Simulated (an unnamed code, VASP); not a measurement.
## Cross-check of CdSe (Cadmoselite) between VASP and the unnamed code

One calculation is typed for both programs; each brings its own data sets. How far apart do they land? The cell is taken from a series of runs on this material, whose earlier steps may have relaxed, scaled, displaced or heated it; both programs get it as it stands.

Method: plane waves, with VASP 6.6.1 beside it; zone-centre phonons at LDA, in the unnamed code.

## (1) The starting structure

It takes space group P6_3mc (No. 186, hexagonal). The conventional cell has a = 4.248 Å, b = 4.248 Å, c = 6.941 Å, α = 90.00°, β = 90.00°, γ = 120.00°. Se has 4 Cd at 2.60 to 2.61 Å nearest. Nearest to Cd lie 4 Se at 2.60 to 2.61 Å. Farther neighbours and most contacts between anions are not listed.

## (2) VASP: zone-centre phonons, LDA

Second derivatives magnify differences that forces hide, and they need a tight electronic threshold.

Lines of VASP's logs that name or quote its potential files are left out.

Input file INCAR:

```
SYSTEM = CdSe
PREC = Accurate
ENCUT = 500
EDIFF = 1E-08
NELM = 120
ISMEAR = 0
SIGMA = 0.01
LREAL = .FALSE.
ALGO = Normal
GGA = CA
NBANDS = 24
LORBIT = 11
LWAVE = .FALSE.
LCHARG = .FALSE.
ISIF = 2
IBRION = 8
LEPSILON = .TRUE.
LASPH = .TRUE.
GGA_COMPAT = .FALSE.
EFERMI = MIDGAP
KPAR = 2
```

Input file POSCAR:

```
CdSe
1.0
    4.2476882192      0.0000000000      0.0000000000
   -2.1238441096      3.6786059052      0.0000000000
    0.0000000000      0.0000000000      6.9410429406
Se Cd
2 2
Direct
    0.3333333333      0.6666666667      0.3801890589
    0.6666666667      0.3333333333      0.8801890589
    0.3333333333      0.6666666667      0.0048109411
    0.6666666667      0.3333333333      0.5048109411
```

Input file KPOINTS:

```
Automatic mesh
0
Gamma
10 10 7
0 0 0
```

The projector-augmented-wave data sets are Se and Cd (LDA family, release 64).

Command:

```
$ mpirun -np 2 vasp_std
```

Numbers of over 12 decimals in the logs are rounded to 6 here.

Log:

```text
[banner, memory and clock lines left out]
running    2 mpi-ranks, on    1 nodes
 distrk:  each k-point on    1 cores,    2 groups
 distr:  one band on    1 cores,    1 groups

 POSCAR found type information on POSCAR SeCd
 POSCAR found :  2 types and       4 ions
 LDA part: xc-table for (Slater(with rela. corr.)+CA(PZ))
 , standard interpolation
 POSCAR, INCAR and KPOINTS ok, starting setup
 FFT: planning ... GRIDC
 FFT: planning ... GRID_SOFT
 FFT: planning ... GRID
 WAVECAR not read
 entering main loop
       N       E                     dE             d eps       ncg     rms          rms(c)
DAV:   1     0.238173651947E+03    0.23817E+03   -0.16912E+04  2688   0.132E+03
DAV:   2    -0.235772334009E+01   -0.24053E+03   -0.23374E+03  3088   0.329E+02
DAV:   3    -0.141772221492E+02   -0.11819E+02   -0.11785E+02  3296   0.741E+01
DAV:   4    -0.142611180825E+02   -0.83896E-01   -0.83883E-01  3016   0.616E+00
DAV:   5    -0.142617600231E+02   -0.64194E-03   -0.64191E-03  3440   0.476E-01    0.954E+00
DAV:   6    -0.135733411270E+02    0.68842E+00   -0.14009E+00  3552   0.125E+01    0.731E+00
DAV:   7    -0.135284149153E+02    0.44926E-01   -0.53529E-01  3176   0.400E+00    0.250E+00
DAV:   8    -0.135197014453E+02    0.87135E-02   -0.71698E-02  2936   0.283E+00    0.373E-01
DAV:   9    -0.135190446375E+02    0.65681E-03   -0.86658E-03  3032   0.117E+00    0.109E-01
DAV:  10    -0.135189353421E+02    0.10930E-03   -0.65784E-04  3336   0.316E-01    0.455E-02
DAV:  11    -0.135189498672E+02   -0.14525E-04   -0.81968E-05  2952   0.665E-02    0.131E-02
DAV:  12    -0.135189478738E+02    0.19934E-05   -0.32460E-05  3304   0.668E-02    0.889E-03
DAV:  13    -0.135189471624E+02    0.71131E-06   -0.47924E-06  2984   0.272E-02    0.122E-03
DAV:  14    -0.135189471846E+02   -0.22192E-07   -0.40225E-07  3232   0.366E-03    0.638E-04
DAV:  15    -0.135189471771E+02    0.75206E-08   -0.57981E-08  3064   0.274E-03
   1 F= -.13518947E+02 E0= -.13518947E+02  d E =0.000000E+00
 Linear response reoptimize wavefunctions to high precision
DAV:   1    -0.135189471778E+02   -0.68167E-09   -0.31742E-09  2576   0.331E-04
DAV:   2    -0.135189471779E+02   -0.83219E-10   -0.76045E-11  1640   0.542E-05
 Linear response G [H, r] |phi>, progress :
  Direction:   1
       N       E                     dE             d eps       ncg     rms
RMM:   1    -0.152538380331E+03   -0.15254E+03    0.29511E+02  5091   0.883E+01
RMM:   2    -0.154493144995E+03   -0.19548E+01   -0.14459E+01  4303   0.205E+01
RMM:   3    -0.154593763035E+03   -0.10062E+00   -0.26194E-01  4581   0.221E+00
RMM:   4    -0.154596800495E+03   -0.30375E-02   -0.41406E-03  4819   0.288E-01
RMM:   5    -0.154597051571E+03   -0.25108E-03    0.17175E-04  4976   0.491E-02
RMM:   6    -0.154597090257E+03   -0.38686E-04    0.46932E-05  5129   0.102E-02
RMM:   7    -0.154597096224E+03   -0.59670E-05   -0.40360E-04  4720   0.344E-03
RMM:   8    -0.154597096891E+03   -0.66674E-06   -0.45856E-04  3997   0.221E-03
RMM:   9    -0.154597096919E+03   -0.28421E-07   -0.35424E-04  3604   0.203E-03
RMM:  10    -0.154597097902E+03   -0.98327E-06   -0.46475E-04  3225   0.194E-03
RMM:  11    -0.154597097506E+03    0.39663E-06   -0.35970E-04  3087   0.196E-03
RMM:  12    -0.154597098387E+03   -0.88076E-06   -0.48226E-04  3055   0.195E-03
 Linear response G [H, r] |phi>, progress :
  Direction:   2
       N       E                     dE             d eps       ncg     rms
RMM:   1    -0.166554860072E+03   -0.16655E+03    0.13858E+02  5074   0.869E+01
RMM:   2    -0.166623406019E+03   -0.68546E-01   -0.14350E+01  4267   0.204E+01
RMM:   3    -0.166753639633E+03   -0.13023E+00   -0.25273E-01  4544   0.218E+00
RMM:   4    -0.166757961267E+03   -0.43216E-02   -0.43836E-03  4780   0.285E-01
RMM:   5    -0.166758260193E+03   -0.29893E-03   -0.59385E-05  4974   0.491E-02
RMM:   6    -0.166758283338E+03   -0.23145E-04   -0.12945E-05  5098   0.103E-02
RMM:   7    -0.166758284184E+03   -0.84598E-06   -0.95911E-05  4666   0.337E-03
RMM:   8    -0.166758283493E+03    0.69068E-06   -0.39196E-05  3964   0.211E-03
RMM:   9    -0.166758283627E+03   -0.13307E-06   -0.24182E-05  3574   0.190E-03
RMM:  10    -0.166758283581E+03    0.45911E-07   -0.42138E-05  3207   0.184E-03
RMM:  11    -0.166758283398E+03    0.18255E-06   -0.40235E-05  3051   0.185E-03
RMM:  12    -0.166758284325E+03   -0.92728E-06   -0.49098E-05  3038   0.185E-03
 Linear response G [H, r] |phi>, progress :
  Direction:   3
       N       E                     dE             d eps       ncg     rms
RMM:   1    -0.160221639759E+03   -0.16022E+03    0.19362E+02  4932   0.866E+01
RMM:   2    -0.160525167371E+03   -0.30353E+00   -0.13397E+01  4252   0.197E+01
RMM:   3    -0.160646071413E+03   -0.12090E+00   -0.23569E-01  4539   0.209E+00
RMM:   4    -0.160649220742E+03   -0.31493E-02   -0.41008E-03  4791   0.263E-01
RMM:   5    -0.160649390211E+03   -0.16947E-03    0.15730E-04  4858   0.439E-02
[...]
RMM:   1    -0.249794330526E+01   -0.24979E+01   -0.14184E+01 17056   0.390E+00
RMM:   2    -0.295557864456E+01   -0.45764E+00   -0.43831E-02 15296   0.725E-01    0.226E+00
RMM:   3    -0.286214816950E+01    0.93430E-01   -0.90484E-02 15230   0.120E+00    0.122E+00
RMM:   4    -0.289753645136E+01   -0.35388E-01   -0.10329E-01 15666   0.129E+00    0.253E-01
[...]
RMM:   7    -0.271327291957E+01   -0.62235E-03   -0.18638E-05  4609   0.125E-02    0.299E-03
RMM:   8    -0.271341234451E+01   -0.13942E-03    0.15476E-07  4647   0.281E-03    0.121E-03
RMM:   9    -0.271343627121E+01   -0.23927E-04    0.75891E-06  4126   0.149E-03    0.405E-04
RMM:  10    -0.271345119278E+01   -0.14922E-04    0.60148E-07  4341   0.444E-04    0.120E-04
RMM:  11    -0.271344754688E+01    0.36459E-05   -0.92692E-08  4036   0.188E-04    0.269E-05
RMM:  12    -0.271344733452E+01    0.21236E-06    0.20421E-07  2300   0.601E-05    0.953E-06
 change of polarisation eV/A/(eV/A) component  3 :    -0.472    -0.453     5.200
 dielectric tensor                  component  3 :    -0.788    -0.756     9.676
 Linear response DOF=           4
 Linear response progress:
  Degree of freedom:   1/  4
       N       E                     dE             d eps       ncg     rms          rms(c)
RMM:   1    -0.842252427711E-01   -0.84225E-01    0.10025E-01 41952   0.124E+00
RMM:   2    -0.844941998238E-01   -0.26896E-03   -0.18698E-03 26087   0.265E-01    0.132E-01
RMM:   3    -0.846224500753E-01   -0.12825E-03   -0.84838E-05 28397   0.478E-02    0.731E-02
RMM:   4    -0.848521951632E-01   -0.22975E-03   -0.59272E-05 28447   0.375E-02    0.878E-03
RMM:   5    -0.848488890471E-01    0.33061E-05   -0.21022E-06 29232   0.757E-03    0.281E-03
RMM:   6    -0.848454360701E-01    0.34530E-05   -0.39004E-08 29387   0.982E-04    0.160E-03
RMM:   7    -0.848458263474E-01   -0.39028E-06   -0.18757E-08 28941   0.730E-04    0.257E-04
RMM:   8    -0.848453338101E-01    0.49254E-06    0.15634E-08 30041   0.164E-04    0.535E-05
RMM:   9    -0.848451191212E-01    0.21469E-06   -0.99734E-09 29367   0.633E-05    0.937E-06
RMM:  10    -0.848451754509E-01   -0.56330E-07   -0.33483E-08 29542   0.200E-05    0.595E-06
RMM:  11    -0.848452161475E-01   -0.40697E-07   -0.40168E-09 28672   0.159E-05    0.152E-06
RMM:  12    -0.848452103812E-01    0.57663E-08   -0.14665E-09 19867   0.102E-05    0.103E-06
 first order change of Fermi-energy   0.54633E-01
 force on displaced ion       1 direction 1 :  -5.993   0.000   0.000
 Born effective charge ion    1 direction 1 :  -2.155  -0.000   0.000
 Linear response progress:
  Degree of freedom:   2/  4
       N       E                     dE             d eps       ncg     rms          rms(c)
RMM:   1    -0.984248174593E-01   -0.98425E-01    0.10298E-01  9899   0.126E+00
RMM:   2    -0.978853326587E-01    0.53948E-03   -0.17831E-03  5944   0.296E-01    0.167E-01
RMM:   3    -0.979622363558E-01   -0.76904E-04   -0.95122E-05  6437   0.520E-02    0.948E-02
RMM:   4    -0.981129947835E-01   -0.15076E-03   -0.54652E-05  6451   0.378E-02    0.157E-02
RMM:   5    -0.981051407557E-01    0.78540E-05   -0.57597E-06  6534   0.932E-03    0.348E-03
RMM:   6    -0.980988551149E-01    0.62856E-05   -0.29480E-07  6631   0.197E-03    0.121E-03
RMM:   7    -0.980993345069E-01   -0.47939E-06    0.23260E-07  6743   0.642E-04    0.216E-04
RMM:   8    -0.980990391502E-01    0.29536E-06   -0.37514E-08  6784   0.134E-04    0.651E-05
RMM:   9    -0.980990699655E-01   -0.30815E-07   -0.60119E-08  6821   0.750E-05    0.186E-05
RMM:  10    -0.980990725420E-01   -0.25765E-08   -0.45127E-08  6872   0.285E-05    0.366E-06
 first order change of Fermi-energy  -0.17889E-01
 force on displaced ion       1 direction 3 :   0.000  -0.000  -7.659
 Born effective charge ion    1 direction 3 :   0.000   0.000  -2.264
 Linear response progress:
  Degree of freedom:   3/  4
       N       E                     dE             d eps       ncg     rms          rms(c)
RMM:   1    -0.432633605861E+00   -0.43263E+00   -0.21988E-01 29057   0.294E+00
RMM:   2    -0.432189512362E+00    0.44409E-03   -0.21885E-03 25417   0.313E-01    0.123E-01
RMM:   3    -0.431852958484E+00    0.33655E-03   -0.37060E-05 28506   0.380E-02    0.721E-02
RMM:   4    -0.431459167791E+00    0.39379E-03   -0.27910E-05 28073   0.299E-02    0.531E-03
RMM:   5    -0.431466630142E+00   -0.74624E-05   -0.31475E-07 29711   0.311E-03    0.209E-03
RMM:   6    -0.431489311664E+00   -0.22682E-04   -0.18780E-07 29162   0.164E-03    0.400E-04
RMM:   7    -0.431490414726E+00   -0.11031E-05    0.12345E-08 29932   0.454E-04    0.845E-05
RMM:   8    -0.431491004240E+00   -0.58951E-06    0.26118E-08 30197   0.974E-05    0.407E-05
RMM:   9    -0.431490773087E+00    0.23115E-06   -0.11508E-09 29735   0.607E-05    0.609E-06
RMM:  10    -0.431490810861E+00   -0.37774E-07    0.60926E-09 29862   0.244E-05    0.258E-06
RMM:  11    -0.431490790663E+00    0.20198E-07    0.18750E-09 25568   0.184E-05    0.496E-07
RMM:  12    -0.431490790246E+00    0.41770E-09   -0.29323E-09 16557   0.169E-05    0.216E-07
 first order change of Fermi-energy   0.93477E-01
 force on displaced ion       3 direction 1 :  -5.434   0.000  -0.000
 Born effective charge ion    3 direction 1 :   2.129  -0.000  -0.000
 Linear response progress:
  Degree of freedom:   4/  4
       N       E                     dE             d eps       ncg     rms          rms(c)
RMM:   1    -0.442917386581E+00   -0.44292E+00   -0.21955E-01  6600   0.296E+00
RMM:   2    -0.442031959890E+00    0.88543E-03   -0.23864E-03  5838   0.323E-01    0.126E-01
RMM:   3    -0.441585239506E+00    0.44672E-03   -0.11013E-04  6422   0.477E-02    0.733E-02
RMM:   4    -0.441130030126E+00    0.45521E-03   -0.96927E-05  5828   0.423E-02    0.146E-02
RMM:   5    -0.441072689986E+00    0.57340E-04   -0.11658E-05  6604   0.150E-02    0.493E-03
RMM:   6    -0.441097842416E+00   -0.25152E-04   -0.39282E-07  5924   0.389E-03    0.170E-03
RMM:   7    -0.441103019670E+00   -0.51773E-05   -0.18181E-07  6699   0.150E-03    0.410E-04
RMM:   8    -0.441103888114E+00   -0.86844E-06    0.16054E-08  6771   0.359E-04    0.157E-04
RMM:   9    -0.441103408767E+00    0.47935E-06   -0.33676E-09  6805   0.182E-04    0.460E-05
RMM:  10    -0.441103307185E+00    0.10158E-06   -0.20112E-08  6734   0.586E-05    0.107E-05
RMM:  11    -0.441103329390E+00   -0.22205E-07   -0.52693E-09  6806   0.326E-05    0.370E-06
RMM:  12    -0.441103314036E+00    0.15354E-07   -0.72520E-09  6112   0.220E-05    0.140E-06
RMM:  13    -0.441103326867E+00   -0.12832E-07   -0.48072E-09  5375   0.183E-05    0.529E-07
RMM:  14    -0.441103326976E+00   -0.10824E-09   -0.51661E-09  3448   0.173E-05    0.132E-07
 first order change of Fermi-energy   0.17761E-01
 force on displaced ion       3 direction 3 :  -0.000  -0.000  -6.675
 Born effective charge ion    3 direction 3 :   0.000   0.000   2.247
 Born effective charges drift removed
 Linear response finished
```

## Going back: too coarse a k mesh for the dielectric tensor

The dielectric tensor of VASP's phonon run in step 2 comes from a 10×10×7 mesh. It converges far more slowly with the k mesh than the energy does, because the transitions with the least energy weigh most and often lie in a small part of the zone. VASP doesn't warn of that, so only denser meshes can show it.

The rerun has a denser mesh (without the modes, to save time). Changes to INCAR:

```diff
-IBRION = 8
-KPAR = 2
```

KPOINTS:

```
Automatic mesh
0
Gamma
30 30 21
0 0 0
```

The runs side by side:

| run | k mesh | ε∞ zz |
| --- | --- | --- |
| first run | 10×10×7 | 9.676 |
| the same again | 10×10×7 | 9.676 |
| test | 15×15×11 | 8.339 |
| test | 20×20×14 | 8.125 |
| rerun | 30×30×21 | 8.049 |

The last two rows agree within 0.076 in ε∞, so these results are converged in this setting to about that. The first run was on 2 MPI ranks of Intel Xeon Platinum 8488C (Sapphire Rapids), shared host. The new runs used another build of VASP 6.6.1, and the rerun was on 8 MPI ranks of AMD EPYC (Zen 4) in a virtual machine, shared host.

ε∞ zz goes from 9.676 to 8.049 (-16.8 %). These values supersede the first ones. Other numbers and conclusions above still rest on the first settings, and may be off too.

[end of part 1 of 3]

[Lines on the potential files, build, host, timing and source positions are cut from VASP's logs without a mark.]

[Logs are printed without paths, hosts, clocks, repeated set-up lines and the standing remarks that a program may print on its own settings, such as how far it seeks lower states.]

[Hosts, paths, dates, database ids (printed as entryN), source tags and the programs' standing remarks are cut or masked in the printed files.]
